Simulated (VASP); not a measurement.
# GaN (Fm-3m) in VASP: G0W0 quasiparticle levels with PBEsol

Aim: the G0W0 quasiparticle levels of GaN with PBEsol.

Everything below comes from runs of VASP 6.6.1. Logs are shortened: lines on timing, memory, paths and dates and some standing lists are left out, and cuts for length are marked.

## Step 1: The cell of the first run

Symmetry: Fm-3m, No. 225, cubic system. Conventional cell: a = 4.270 Å, b = 4.270 Å, c = 4.270 Å, α = 90.00°, β = 90.00°, γ = 90.00°. Within 2.8 Å of Ga (site symmetry m-3m) lie 6 N at 2.14 Å. Within 2.8 Å of N (site symmetry m-3m) lie 6 Ga at 2.14 Å.

## Step 2: G0W0 quasiparticle levels, PBEsol

POSCAR

```
GaN
1.0
    3.0196780000      0.0000000000      0.0000000000
    1.5098390000      2.6151178592      0.0000000000
    1.5098390000      0.8717059531      2.4655567625
Ga N
1 1
Direct
    0.0000000000      0.0000000000      0.0000000000
    0.5000000000      0.5000000000      0.5000000000
```

INCAR.step1

```
SYSTEM = GaN
PREC     = Accurate       ! precision mode
ENCUT    = 500            ! plane-wave cutoff, eV
EDIFF    = 1E-8           ! SCF threshold, eV
ISMEAR   = 0              ! smearing method
SIGMA    = 0.01           ! smearing width, eV
LREAL    = .False.        ! projectors in reciprocal space
LASPH    = .True.         ! aspherical terms in the spheres
NELM     = 80             ! most SCF steps
ALGO     = Normal         ! electronic algorithm
LWAVE    = .True.         ! write WAVECAR
LCHARG   = .False.        ! write CHGCAR
GGA      = PS             ! functional
```

INCAR.step2

```
SYSTEM = GaN
PREC     = Accurate       ! precision mode
ENCUT    = 500            ! plane-wave cutoff, eV
EDIFF    = 1E-8           ! SCF threshold, eV
ISMEAR   = 0              ! smearing method
SIGMA    = 0.01           ! smearing width, eV
LREAL    = .False.        ! projectors in reciprocal space
LASPH    = .True.         ! aspherical terms in the spheres
NELM     = 1              ! most SCF steps
ALGO     = Exact          ! electronic algorithm
LWAVE    = .True.         ! write WAVECAR
LCHARG   = .False.        ! write CHGCAR
GGA      = PS             ! functional
NBANDS   = 89             ! bands
LOPTICS  = .True.         ! frequency-dependent dielectric function
ISTART   = 1
```

INCAR.step3

```
SYSTEM = GaN
PREC     = Accurate       ! precision mode
ENCUT    = 500            ! plane-wave cutoff, eV
EDIFF    = 1E-8           ! SCF threshold, eV
ISMEAR   = 0              ! smearing method
SIGMA    = 0.01           ! smearing width, eV
LREAL    = .False.        ! projectors in reciprocal space
LASPH    = .True.         ! aspherical terms in the spheres
ALGO     = EVGW0          ! electronic algorithm
LWAVE    = .False.        ! write WAVECAR
LCHARG   = .False.        ! write CHGCAR
GGA      = PS             ! functional
NELMGW   = 1            
NBANDS   = 89             ! bands
ENCUTGW  = 100.0          ! cutoff of the response function
NOMEGA   = 48             ! frequency points
PRECFOCK = Fast         
ISTART   = 1            
NBANDSGW = 17
```

KPOINTS

```
regular mesh
0
Gamma
  4 4 4
  0 0 0
```

Potentials or basis: VASP PAW PBE potentials, release 64 (Ga_d_GW, N_GW).

The run is started by

```console
> cat potpaw_PBE.64/Ga_d_GW/POTCAR potpaw_PBE.64/N_GW/POTCAR > POTCAR
> cp INCAR.step1 INCAR
> mpirun -np 1 vasp_std > vasp.out
> cp INCAR.step2 INCAR
> mpirun -np 1 vasp_std > vasp.out
> cp INCAR.step3 INCAR
> mpirun -np 1 vasp_std > vasp.out
```

OUTCAR:

```text
SYSTEM = GaN
   PREC = Accurate
   ENCUT = 500
   EDIFF = 1E-8
   ISMEAR = 0
   LREAL = .False.
   LASPH = .True.
   GGA = PS
   NELMGW = 1
   ENCUTGW = 100.0
   PRECFOCK = Fast
   ISTART = 1

 ion  position               nearest neighbor table
   1  0.000  0.000  0.000-   2 2.14   2 2.14   2 2.14   2 2.14   2 2.14   2 2.14
   2  0.500  0.500  0.500-   1 2.14   1 2.14   1 2.14   1 2.14   1 2.14   1 2.14

  LATTYP: Found a face centered cubic cell.
 ALAT       =     4.2704695815

  Lattice vectors:

 A1 = (   3.0196780000,   0.0000000000,   0.0000000000)
 A2 = (   1.5098390000,   2.6151178592,   0.0000000000)
 A3 = (   1.5098390000,   0.8717059531,   2.4655567625)

Analysis of symmetry for initial positions (statically):
=====================================================================
 Subroutine PRICEL returns:
 Original cell was already a primitive cell.

 Routine SETGRP: Setting up the symmetry group for a
 face centered cubic supercell.

 Subroutine GETGRP returns: Found 48 space group operations
 (whereof 48 operations were pure point group operations)
 out of a pool of 48 trial point group operations.

The static configuration has the point symmetry O_h .

Analysis of symmetry for dynamics (positions and initial velocities):
=====================================================================
 Subroutine PRICEL returns:
 Original cell was already a primitive cell.

 Routine SETGRP: Setting up the symmetry group for a
 face centered cubic supercell.

 Subroutine GETGRP returns: Found 48 space group operations
 (whereof 48 operations were pure point group operations)
 out of a pool of 48 trial point group operations.

The dynamic configuration has the point symmetry O_h .

 Subroutine INISYM returns: Found 48 space group operations
 (whereof 48 operations are pure point group operations),
 and found     1 'primitive' translations

----------------------------------------------------------------------------------------

                                     Primitive cell

  volume of cell :      19.4700

  direct lattice vectors                    reciprocal lattice vectors
     3.019678000  0.000000000  0.000000000     0.331161137 -0.191195972 -0.135195968
     1.509839000  2.615117859  0.000000000     0.000000000  0.382391943 -0.135195968
     1.509839000  0.871705953  2.465556762     0.000000000  0.000000000  0.405587904

  length of vectors
     3.019678000  3.019678000  3.019678000     0.405587904  0.405587904  0.405587904

  position of ions in fractional coordinates (direct lattice)
     0.000000000  0.000000000  0.000000000
     0.500000000  0.500000000  0.500000000

  ion indices of the primitive-cell ions
   primitive index   ion index
                 1           1
                 2           2

----------------------------------------------------------------------------------------

 KPOINTS: regular mesh

Automatic generation of k-mesh.
 Grid dimensions read from file:
 generate k-points for:    4    4    4

 Generating k-lattice:

  Cartesian coordinates                     Fractional coordinates (reciprocal lattice)
     0.082790284 -0.047798993 -0.033798992     0.250000000  0.000000000  0.000000000
     0.000000000  0.095597986 -0.033798992     0.000000000  0.250000000  0.000000000
     0.000000000  0.000000000  0.101396976     0.000000000  0.000000000  0.250000000

  Length of vectors
     0.101396976  0.101396976  0.101396976

  Shift w.r.t. Gamma in fractional coordinates (k-lattice)
     0.000000000  0.000000000  0.000000000

 Subroutine IBZKPT returns following result:
 ===========================================

 Found      8 irreducible k-points:

 Following reciprocal coordinates:
            Coordinates               Weight
  0.000000  0.000000  0.000000      1.000000
  0.250000  0.000000  0.000000      8.000000
  0.500000  0.000000  0.000000      4.000000
  0.250000  0.250000  0.000000      6.000000
  0.500000  0.250000  0.000000     24.000000
 -0.250000  0.250000 -0.000000     12.000000
  0.500000  0.500000  0.000000      3.000000
 -0.250000  0.500000  0.250000      6.000000
   k-points           NKPTS =      8   k-points in BZ     NKDIM =     64   number of bands    NBANDS=     89
   number of dos      NEDOS =    301   number of ions     NIONS =      2
   total plane-waves  NPLWV =  13824
   dimension x,y,z NGX =    24 NGY =   24 NGZ =   24
   dimension x,y,z NGXF=    48 NGYF=   48 NGZF=   48
   ions per type =               1   1
   NGX,Y,Z   is equivalent  to a cutoff of  13.21, 13.21, 13.21 a.u.
   NGXF,Y,Z  is equivalent  to a cutoff of  26.43, 26.43, 26.43 a.u.
 SYSTEM =  GaN
   PREC   = accura    normal or accurate (medium, high low for compatibility)
   ISTART =      1    job   : 0-new  1-cont  2-samecut
   ICHARG =      0    charge: 1-file 2-atom 10-const
   ISPIN  =      1    spin polarized calculation?
   LNONCOLLINEAR =      F non collinear calculations
   LSORBIT =      F    spin-orbit coupling
   LASPH  =      T    aspherical Exc in radial PAW
   ENCUT  =  500.0 eV  36.75 Ry    6.06 a.u.   5.51  5.51  5.51*2*pi/ulx,y,z
   NELM   =     60;   NELMIN=  2; NELMDL=  0     # of ELM steps
   EDIFF  = 0.1E-07   stopping-criterion for ELM
   LREAL  =      F    real-space projection
   EDIFFG = 0.1E-06   stopping-criterion for IOM
   NSW    =      0    number of steps for IOM
   IBRION =     -1    ionic relax: 0-MD 1-quasi-New 2-CG
   NFREE  =      0    steps in history (QN), initial steepest desc. (CG)
   ISIF   =      0    stress and relaxation
   ISYM   =      3    0-nonsym 1-usesym 2-fastsym
   POTIM  = 0.5000    time-step for ionic-motion
   TEBEG  =    0.0;   TEEND  =   0.0 temperature during run
   PSTRESS=    0.0 pullay stress
   NELECT =      18.0000    total number of electrons
   NUPDOWN=      -1.0000    fix difference up-down
   EMIN   =  10.00;   EMAX   =-10.00  energy-range for DOS
   EFERMI =   0.00;   METHOD = LEGACY
   ISMEAR =     0;   SIGMA  =   0.01  broadening in eV -4-tet -1-fermi 0-gaus
   EFERMI_NEDOS =   21; number of points for ismear=-14 and -15
   IALGO  =     38    algorithm
   IMIX   =      4    mixing-type and parameters
     AMIX     =   0.40;   BMIX     =  1.00
     AMIX_MAG =   1.60;   BMIX_MAG =  1.00
  volume/ion in A,a.u.               =       9.74        65.70
  Fermi-wavevector in a.u.,A,eV,Ry     =   1.594814  3.013761 34.605488  2.543432
  Thomas-Fermi vector in A             =   2.692830
   LORBIT       =      0    0 simple, 1 ext, 2 COOP (PROOUT), +10 PAW based schemes
   GGA     = PS    functional components
   LHFCALC =     T    Hartree Fock is set to
   PRECFOCK=fast      Normal, Fast or Accurate (Low or Medium for compatibility)
   ENCUT4O =  -1.0   cutoff for four orbital integrals eV
   NKREDX  =     1    reduce k-point grid by
   NKREDY  =     1    reduce k-point grid by
   NKREDZ  =     1    reduce k-point grid by
   AEXX    =    1.0000 exact exchange contribution
   HFSCREEN=    0.0000 screening length (either q_TF or 0.3 A-1)
   HFSCREENC=   0.0000 screening length for correlation (either q_TF or 0.3 A-1)
   ENCUTFOCK=  -1.0 apply spherical cutoff to Coloumb kernel
   IVDW    =     0    specifies the selected vdW correction
   LEPSILON=     F    determine dielectric tensor
   LRPA    =     F    only Hartree local field effects (RPA)
   LRPAFORCE           =     F    calculate RPA forces
   ENCUTGW             = 100.0    cutoff for response function in eV
   ENCUTGWSOFT         =  80.0    soft cutoff for Coulomb kernel in GW response function in eV
   ENCUTLF             =  -1.0    cutoff for local field effects
   NELMGW              =     1    number of iterations in solving QP/BSE equation
   NELMHF              =     1    number of iterations in the inner HF iteration
   NKREDLFX            =     1    NKREDLFY  =   1   NKREDLFZ  =   1
 non-spin polarized calculation
 Gauss-broadening in eV      SIGMA  =   0.01
  energy-cutoff  :      500.00
  volume of cell :       19.47
 maximum number of plane-waves:       531
 NGX is ok and might be reduce to    24
  NGX = 14; NGY = 14; NGZ = 14
   NGX = 11   NGY = 11   NGZ = 11
 maximum number of plane-waves:        59
 NGX is ok and might be reduce to    10

 QP shifts <psi_nk| G(iteration)W_0 |psi_nk>: iteration 1
 for sc-GW calculations column KS-energies equals QP-energies in previous step
 and V_xc(KS)=  KS-energies - (<T + V_ion + V_H > + <T+V_H+V_ion>^1  + <V_x>^1)

 k-point   1 :       0.0000    0.0000    0.0000
  band No.  KS-energies  QP-energies   sigma(KS)   V_xc(KS)     V^pw_x(r,r')   Z            occupation Imag(sigma)

      1      -9.7794     -10.5568     -15.5522     -14.4508     -24.1372       0.7058       2.0000       1.4203
      2      -6.8865     -10.0137     -25.9188     -21.6305     -34.9818       0.7293       2.0000       0.2576
      3      -6.8865     -10.0137     -25.9188     -21.6305     -34.9818       0.7293       2.0000       0.2576
      4      -6.8865     -10.0137     -25.9188     -21.6305     -34.9818       0.7293       2.0000       0.2576
      5      -6.7960     -10.0010     -26.2080     -21.8152     -35.4318       0.7296       2.0000       0.3030
      6      -6.7960     -10.0010     -26.2080     -21.8152     -35.4318       0.7296       2.0000       0.3030
[... 9 lines left out ...]
     16      22.4376      23.2158     -11.8316     -12.8568      -4.4931       0.7591       0.0000      -0.5594
     17      22.9451      23.2377      -9.0902      -9.4642      -2.4739       0.7824       0.0000      -0.3444

 k-point   2 :       0.2500    0.0000    0.0000
  band No.  KS-energies  QP-energies   sigma(KS)   V_xc(KS)     V^pw_x(r,r')   Z            occupation Imag(sigma)

      1      -8.6458      -9.4071     -15.9483     -14.8466     -24.3128       0.6911       2.0000       1.2715
      2      -6.9229     -10.0616     -25.9292     -21.6199     -35.0990       0.7284       2.0000       0.3022
      3      -6.9229     -10.0616     -25.9292     -21.6199     -35.0990       0.7284       2.0000       0.3022
      4      -6.9166      -9.9969     -25.7037     -21.4773     -34.7445       0.7288       2.0000       0.2751
      5      -6.7679      -9.9414     -26.1375     -21.7956     -35.2695       0.7309       2.0000       0.2730
      6      -6.7679      -9.9414     -26.1375     -21.7956     -35.2695       0.7309       2.0000       0.2730
[... 9 lines left out ...]
     16      24.5127      25.0749     -11.7477     -12.4586      -5.4089       0.7908       0.0000      -0.4385
     17      31.2978      31.9000     -10.4549     -11.2046      -3.1436       0.8032       0.0000      -0.9995

 k-point   3 :       0.5000    0.0000    0.0000
  band No.  KS-energies  QP-energies   sigma(KS)   V_xc(KS)     V^pw_x(r,r')   Z            occupation Imag(sigma)
[... 85 lines left out ...]
      1      -8.4170     -10.5222     -22.0489     -19.0467     -31.2384       0.7012       2.0000       0.6862
      2      -7.0530     -10.1336     -25.6025     -21.3697     -34.6231       0.7278       2.0000       0.2645
      3      -6.6924      -9.9169     -26.3448     -21.9283     -35.5883       0.7301       2.0000       0.3013
      4      -6.6245      -9.8012     -26.2812     -21.9387     -35.3883       0.7315       2.0000       0.2534
      5      -6.6245      -9.8012     -26.2812     -21.9387     -35.3883       0.7315       2.0000       0.2534
      6      -3.8091      -5.5869     -22.0365     -19.6400     -30.1444       0.7418       2.0000       0.6117
[... 9 lines left out ...]
     16      33.9300      35.0605     -13.2775     -14.6289      -6.4673       0.8365       0.0000      -1.1932
     17      35.9605      36.7615      -9.9486     -10.9407      -2.6280       0.8074       0.0000      -1.0938

 k-point   8 :      -0.2500    0.5000    0.2500
  band No.  KS-energies  QP-energies   sigma(KS)   V_xc(KS)     V^pw_x(r,r')   Z            occupation Imag(sigma)

      1      -8.1060     -10.3068     -22.4796     -19.3530     -31.6419       0.7039       2.0000       0.6438
      2      -6.8768      -9.9832     -25.8053     -21.5477     -34.8504       0.7296       2.0000       0.2666
      3      -6.8768      -9.9832     -25.8053     -21.5477     -34.8504       0.7296       2.0000       0.2666
      4      -6.8592     -10.0083     -26.0135     -21.6853     -35.2488       0.7276       2.0000       0.3272
      5      -6.6246      -9.8003     -26.2811     -21.9389     -35.3889       0.7314       2.0000       0.2533
      6      -4.0142      -5.7047     -21.7789     -19.4828     -29.9495       0.7363       2.0000       0.6409
[... 9 lines left out ...]
     16      33.6891      34.7698     -13.1044     -14.4031      -5.8472       0.8322       0.0000      -1.4164
     17      36.1009      37.2297     -12.9269     -14.3106      -4.6150       0.8157       0.0000      -1.8700
```

Wall time 1.9 min (1 thread of Intel Xeon 8259CL, shared host); peak memory 0.19 GiB.

Results:

```
Band gap on the k mesh, mean-field level : 0.40 eV, indirect (least direct gap 2.34 eV)
Quasiparticle gap                        : 1.32 eV
Least direct quasiparticle gap           : 3.23 eV
```

Caveat: the k points lie up to 0.64 Å⁻¹ apart; screening cutoff and mesh are small and nothing is extrapolated, so the quasiparticle values aren't converged. A k mesh can miss the band edges.

A second look at the settings:

The output of the VASP run above holds a warning:

```
Automatic setting of frequency mesh for GW failed. Frequency mesh
properly not suitable for determining QP energies. Consider
increasing number of kpoints.
```

The frequency grid, with NOMEGA = 48 and OMEGAMAX left to VASP, is too coarse for a Kohn–Sham gap of 0.40 eV. The warning speaks of k-points, but it appears when OMEGAMAX/NOMEGA is more than about half the Kohn–Sham gap, and a denser frequency grid ends it on the same k mesh.

So the calculation was run again with these lines in the INCAR, all else as before:

```
NOMEGA = 176
OMEGAMAX = 30
```

The warning no longer appears. A third run, with NOMEGA = 272, tests whether that is enough.

|  | first run | second run | third run |
| --- | --- | --- | --- |
| quasiparticle gap (eV) | 1.32 | 1.32 | 1.31 |
| least direct quasiparticle gap (eV) | 3.23 | 3.20 | 3.19 |

Here the coarse grid did little harm: the three values of the gap lie within 0.01 eV, and those of the direct gap within 0.04 eV. That could only be known by checking. The k mesh, the bands and the response cutoff are unchanged, so this says nothing about their convergence.

All runs used VASP 6.6.1, the later ones in a build with local bug fixes that don't change this comparison. The second took 58 s on one core of an Intel Xeon Platinum 8375C, on a shared host.
